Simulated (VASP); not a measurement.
# MgO (P-6m2) in VASP: a series of runs

The runs below take MgO through single point, with LDA.

Everything below comes from runs of VASP 6.6.1. Logs are shortened: lines on timing, memory, paths and dates and some standing lists are left out, and cuts for length are marked.

## Step 1: The cell of the first run

Symmetry: P-6m2, No. 187, hexagonal system. The conventional cell has a = 2.850 Å, b = 2.850 Å, c = 2.680 Å, α = 90.00°, β = 90.00°, γ = 120.00°. Mg (site symmetry -6m2) has 6 O at 2.12 Å and 2 Mg at 2.68 Å within 2.8 Å. O (site symmetry -6m2) has 6 Mg at 2.12 Å and 2 O at 2.68 Å within 2.8 Å.

## Step 2: Single point, LDA (strain -0.030 along x and y, +0.000 along z)

INCAR

```
SYSTEM = MgO
PREC = Accurate
ENCUT = 600
EDIFF = 1E-6
ISMEAR = 0
SIGMA = 0.05
LREAL = .False.
LASPH = .True.
NELM = 120
ALGO = Normal
ISIF = 2
LWAVE = .False.
LCHARG = .False.
GGA = CA
NBANDS = 15
GGA_COMPAT = .False.
```

KPOINTS

```
Automatic mesh
0
Gamma
  9 9 8
  0 0 0
```

POSCAR

```
MgO
1.0
    2.8498802763      0.0000000000      0.0000000000
   -1.4249401382      2.4680687170      0.0000000000
    0.0000000000      0.0000000000      2.6796800000
Mg O
1 1
Direct
    0.0000000000      0.0000000000      0.0000000000
    0.3333333333      0.6666666667      0.5000000000
```

Potentials or basis: VASP PAW LDA potentials, release 64 (Mg_sv, O).

Run with:

```console
> cat potpaw_LDA.64/Mg_sv/POTCAR potpaw_LDA.64/O/POTCAR > POTCAR
> mpirun -np 1 vasp_std > vasp.out
```

OUTCAR:

```text
SYSTEM = MgO
   PREC = Accurate
   ENCUT = 600
   EDIFF = 1E-6
   ISMEAR = 0
   LREAL = .False.
   LASPH = .True.
   NELM = 120
   ISIF = 2
   GGA = CA

 ion  position               nearest neighbor table
   1  0.000  0.000  0.000-   2 2.12   2 2.12   2 2.12   2 2.12   2 2.12   2 2.12
   2  0.333  0.667  0.500-   1 2.12   1 2.12   1 2.12   1 2.12   1 2.12   1 2.12

  LATTYP: Found a hexagonal cell.
 ALAT       =     2.8498802763
 C/A-ratio  =     0.9402780960

  Lattice vectors:

 A1 = (   2.8498802763,   0.0000000000,   0.0000000000)
 A2 = (  -1.4249401382,   2.4680687170,   0.0000000000)
 A3 = (   0.0000000000,   0.0000000000,   2.6796800000)

Analysis of symmetry for initial positions (statically):
=====================================================================
 Subroutine PRICEL returns:
 Original cell was already a primitive cell.

 Routine SETGRP: Setting up the symmetry group for a
 hexagonal supercell.

 Subroutine GETGRP returns: Found 12 space group operations
 (whereof 12 operations were pure point group operations)
 out of a pool of 24 trial point group operations.

The static configuration has the point symmetry D_3h.

Analysis of symmetry for dynamics (positions and initial velocities):
=====================================================================
 Subroutine PRICEL returns:
 Original cell was already a primitive cell.

 Routine SETGRP: Setting up the symmetry group for a
 hexagonal supercell.

 Subroutine GETGRP returns: Found 12 space group operations
 (whereof 12 operations were pure point group operations)
 out of a pool of 24 trial point group operations.

The dynamic configuration has the point symmetry D_3h.

 Subroutine INISYM returns: Found 12 space group operations
 (whereof 12 operations are pure point group operations),
 and found     1 'primitive' translations

----------------------------------------------------------------------------------------

                                     Primitive cell

  volume of cell :      18.8481

  direct lattice vectors                    reciprocal lattice vectors
     2.849880276  0.000000000  0.000000000     0.350891933  0.202587552  0.000000000
    -1.424940138  2.468068717  0.000000000     0.000000000  0.405175104  0.000000000
     0.000000000  0.000000000  2.679680000     0.000000000  0.000000000  0.373178887

  length of vectors
     2.849880276  2.849880276  2.679680000     0.405175104  0.405175104  0.373178887

  position of ions in fractional coordinates (direct lattice)
     0.000000000  0.000000000  0.000000000
     0.333333333  0.666666667  0.500000000

  ion indices of the primitive-cell ions
   primitive index   ion index
                 1           1
                 2           2

----------------------------------------------------------------------------------------

 KPOINTS: Automatic mesh

Automatic generation of k-mesh.
 Grid dimensions read from file:
 generate k-points for:    9    9    8

 Generating k-lattice:

  Cartesian coordinates                     Fractional coordinates (reciprocal lattice)
     0.038987993  0.022509728  0.000000000     0.111111111  0.000000000  0.000000000
     0.000000000  0.045019456  0.000000000     0.000000000  0.111111111  0.000000000
     0.000000000  0.000000000  0.046647361     0.000000000  0.000000000  0.125000000

  Length of vectors
     0.045019456  0.045019456  0.046647361

  Shift w.r.t. Gamma in fractional coordinates (k-lattice)
     0.000000000  0.000000000  0.000000000

 Subroutine IBZKPT returns following result:
 ===========================================

 Found     60 irreducible k-points:

 Following reciprocal coordinates:
            Coordinates               Weight
  0.000000  0.000000  0.000000      1.000000
  0.111111 -0.000000  0.000000      6.000000
  0.222222 -0.000000  0.000000      6.000000
  0.333333 -0.000000  0.000000      6.000000
  0.444444 -0.000000  0.000000      6.000000
  0.111111  0.111111  0.000000      6.000000
[... 16 lines left out ...]
  0.333333  0.222222  0.125000     24.000000
  0.333333  0.333333  0.125000      4.000000
 [... further k-points ...]
   k-points           NKPTS =     60   k-points in BZ     NKDIM =     60   number of bands    NBANDS=     15
   number of dos      NEDOS =    301   number of ions     NIONS =      2
   total plane-waves  NPLWV =  13824
   dimension x,y,z NGX =    24 NGY =   24 NGZ =   24
   dimension x,y,z NGXF=    48 NGYF=   48 NGZF=   48
   ions per type =               1   1
   NGX,Y,Z   is equivalent  to a cutoff of  14.00, 14.00, 14.89 a.u.
   NGXF,Y,Z  is equivalent  to a cutoff of  28.00, 28.00, 29.78 a.u.
 SYSTEM =  MgO
   PREC   = accura    normal or accurate (medium, high low for compatibility)
   ISTART =      0    job   : 0-new  1-cont  2-samecut
   ICHARG =      2    charge: 1-file 2-atom 10-const
   ISPIN  =      1    spin polarized calculation?
   LNONCOLLINEAR =      F non collinear calculations
   LSORBIT =      F    spin-orbit coupling
   LASPH  =      T    aspherical Exc in radial PAW
   ENCUT  =  600.0 eV  44.10 Ry    6.64 a.u.   5.69  5.69  5.35*2*pi/ulx,y,z
   NELM   =    120;   NELMIN=  2; NELMDL= -5     # of ELM steps
   EDIFF  = 0.1E-05   stopping-criterion for ELM
   LREAL  =      F    real-space projection
   EDIFFG = 0.1E-04   stopping-criterion for IOM
   NSW    =      0    number of steps for IOM
   IBRION =     -1    ionic relax: 0-MD 1-quasi-New 2-CG
   NFREE  =      0    steps in history (QN), initial steepest desc. (CG)
   ISIF   =      2    stress and relaxation
   ISYM   =      2    0-nonsym 1-usesym 2-fastsym
   POTIM  = 0.5000    time-step for ionic-motion
   TEBEG  =    0.0;   TEEND  =   0.0 temperature during run
   PSTRESS=    0.0 pullay stress
   NELECT =      16.0000    total number of electrons
   NUPDOWN=      -1.0000    fix difference up-down
   EMIN   =  10.00;   EMAX   =-10.00  energy-range for DOS
   EFERMI =   0.00;   METHOD = LEGACY
   ISMEAR =     0;   SIGMA  =   0.05  broadening in eV -4-tet -1-fermi 0-gaus
   EFERMI_NEDOS =   21; number of points for ismear=-14 and -15
   IALGO  =     38    algorithm
   IMIX   =      4    mixing-type and parameters
     AMIX     =   0.40;   BMIX     =  1.00
     AMIX_MAG =   1.60;   BMIX_MAG =  1.00
  volume/ion in A,a.u.               =       9.42        63.60
  Fermi-wavevector in a.u.,A,eV,Ry     =   1.550098  2.929261 32.692141  2.402805
  Thomas-Fermi vector in A             =   2.654810
   LORBIT       =      0    0 simple, 1 ext, 2 COOP (PROOUT), +10 PAW based schemes
   GGA     = CA    functional components
   LHFCALC =     F    Hartree Fock is set to
   AEXX    =    0.0000 exact exchange contribution
   IVDW    =     0    specifies the selected vdW correction
   LEPSILON=     F    determine dielectric tensor
   LRPA    =     F    only Hartree local field effects (RPA)
 non-spin polarized calculation
 Gauss-broadening in eV      SIGMA  =   0.05
  energy-cutoff  :      600.00
  volume of cell :       18.85
 maximum number of plane-waves:       638
 NGX is ok and might be reduce to    24
   NGX = 11   NGY = 11   NGZ = 11

 number of electron      16.0000023 magnetization

 Free energy of the ion-electron system (eV)
  ---------------------------------------------------
  ext. energy  EPLUGINS =         0.00000000
  ---------------------------------------------------
  free energy    TOTEN  =       -12.52706841 eV

  energy without entropy =      -12.52706841  energy(sigma->0) =      -12.52706841

 E-fermi :   3.4632     XC(G=0): -11.8664

 val. band max:        3.1855878487   @ k =   0.0000   0.0000   0.5000
 cond. band min:       6.5335076663   @ k =   0.0000   0.0000   0.0000
 fundamental gap:      3.3479198176
 Fermi energy:         3.4631583210

 k-point     1 :       0.0000    0.0000    0.0000
  band No.  band energies     occupation
      1     -69.0647      2.00000
      2     -36.5418      2.00000
      3     -36.5418      2.00000
      4     -36.4722      2.00000
      5     -14.2836      2.00000
      6       2.4772      2.00000
      7       2.7037      2.00000
      8       2.7037      2.00000
      9       6.5335      0.00000
     10      14.8594      0.00000
     11      19.4193      0.00000
     12      19.4193      0.00000
     13      23.7917      0.00000
     14      24.0986      0.00000
     15      26.2267      0.00000

 k-point     2 :       0.1111   -0.0000    0.0000
  band No.  band energies     occupation
      1     -69.0634      2.00000
      2     -36.5540      2.00000
      3     -36.5446      2.00000
      4     -36.4707      2.00000
      5     -14.1517      2.00000
      6       1.8691      2.00000
      7       2.5234      2.00000
      8       2.6032      2.00000
      9       7.2536      0.00000
     10      15.0454      0.00000
     11      18.0407      0.00000
     12      19.7537      0.00000
     13      23.8474      0.00000
     14      25.0276      0.00000
     15      26.4587      0.00000

 k-point     3 :       0.2222   -0.0000    0.0000
  band No.  band energies     occupation
      1     -69.0601      2.00000
      2     -36.5847      2.00000
      3     -36.5515      2.00000
      4     -36.4671      2.00000
      5     -13.7975      2.00000
      6       0.3359      2.00000
      7       2.3612      2.00000
      8       2.6438      2.00000
      9       8.4964      0.00000
     10      14.8652      0.00000
     11      16.9558      0.00000
     12      20.5405      0.00000
     13      23.1649      0.00000
     14      24.6216      0.00000
     15      27.3123      0.00000
[... 343 lines left out ...]
 k-point    23 :       0.3333    0.2222    0.1250
  band No.  band energies     occupation
      1     -69.0508      2.00000
      2     -36.6260      2.00000
      3     -36.5871      2.00000
      4     -36.4759      2.00000
      5     -12.8022      2.00000
      6      -1.1863      2.00000
      7       0.5232      2.00000
      8       2.2881      2.00000
      9      11.1829      0.00000
     10      14.6063      0.00000
     11      16.4235      0.00000
     12      20.1241      0.00000
     13      21.2044      0.00000
     14      25.0269      0.00000
     15      27.7949      0.00000

 k-point    24 :       0.3333    0.3333    0.1250
  band No.  band energies     occupation
      1     -69.0500      2.00000
      2     -36.6146      2.00000
      3     -36.6055      2.00000
      4     -36.4750      2.00000
      5     -12.7200      2.00000
      6      -0.5653      2.00000
      7      -0.5066      2.00000
      8       2.3332      2.00000
      9      11.5328      0.00000
     10      15.2988      0.00000
     11      15.6093      0.00000
     12      20.5832      0.00000
     13      20.7577      0.00000
     14      25.3963      0.00000
     15      27.3236      0.00000

 [... further k-points ...]
[... 5 lines left out ...]
  --------------------------------------------------------------------------------------
  -------------------------------------------------------------------------------------
  Total        0.4615704      0.4615704     -1.4540005     -0.0000000      0.0000000     -0.0000000
  in kB       39.2357274     39.2357274   -123.5971176     -0.0000000      0.0000000     -0.0000000
  external PRESSURE =     -15.0418876 kB  Pullay stress =       0.0000000 kB

 VOLUME and BASIS-vectors are now :
 -----------------------------------------------------------------------------
  energy-cutoff  :      600.00
  volume of cell :       18.85
      direct lattice vectors                 reciprocal lattice vectors
     2.849880276  0.000000000  0.000000000     0.350891933  0.202587552  0.000000000
    -1.424940138  2.468068717  0.000000000     0.000000000  0.405175104  0.000000000
     0.000000000  0.000000000  2.679680000     0.000000000  0.000000000  0.373178887

 POSITION                                       TOTAL-FORCE (eV/Angst)
 -----------------------------------------------------------------------------------
      0.00000      0.00000      0.00000        -0.000000     -0.000000      0.000000
     -0.00000      1.64538      1.33984         0.000000      0.000000      0.000000
 -----------------------------------------------------------------------------------
    total drift:                                0.000000     -0.000000     -0.000000

  FREE ENERGIE OF THE ION-ELECTRON SYSTEM (eV)
  ---------------------------------------------------
  free  energy   TOTEN  =       -12.5270684096 eV

  energy  without entropy=      -12.5270684096  energy(sigma->0) =      -12.52706841
```

Run time: 13 s. Hardware: 1 thread of AMD EPYC 7R43 (Zen 3), shared host; peak memory 0.1 GiB.

Results:

* Free energy: -12.5271 eV
* Pressure: -1.5 GPa
* Band gap on the k mesh: 3.35 eV, indirect (least direct gap 3.83 eV)

Stress tensor (GPa, compression positive):
```
  3.92   0.00   0.00
  0.00   3.92   0.00
  0.00   0.00 -12.36
```

Caveat: the cell differs from its parent crystal (strain -0.030 along x and y, +0.000 along z); the cutoff is under 1.25 times the usual one of these potentials, so pressure, stress and relaxed cells hold a basis-set (Pulay) error. A k mesh can miss the band edges.

(Continued in part 2 of 2.)

Refining the calculation:

There is a fault in the input of one of the VASP runs behind these results (MgO, LDA, 9×9×8 mesh, Mg_sv). ENCUT = 600 eV leaves little margin over the default cutoff (ENMAX) of the Mg_sv potential. An incomplete basis shows most in the stress, where it acts as a false pressure (Pulay stress), and so also in a relaxed cell. The usual choice for stresses is about 1.3 times the largest ENMAX.

So the calculation was run again with this line in the INCAR, all else as before:

```
ENCUT = 650
```

|  | first run | second run |
| --- | --- | --- |
| pressure (GPa) | -1.50 | -1.86 |
| gap on the k mesh (eV) | 3.35 | 3.35 |

With the change the pressure falls by 0.36 GPa. As far as this setting goes, the second run's values are the better ones. The other settings and the input cell are as before, and weren't tested.

Both runs used VASP 6.6.1, the later one in a build with local bug fixes that don't change this comparison. The second took 6.9 s on one core of an Intel Xeon 6975P-C, on a shared host.
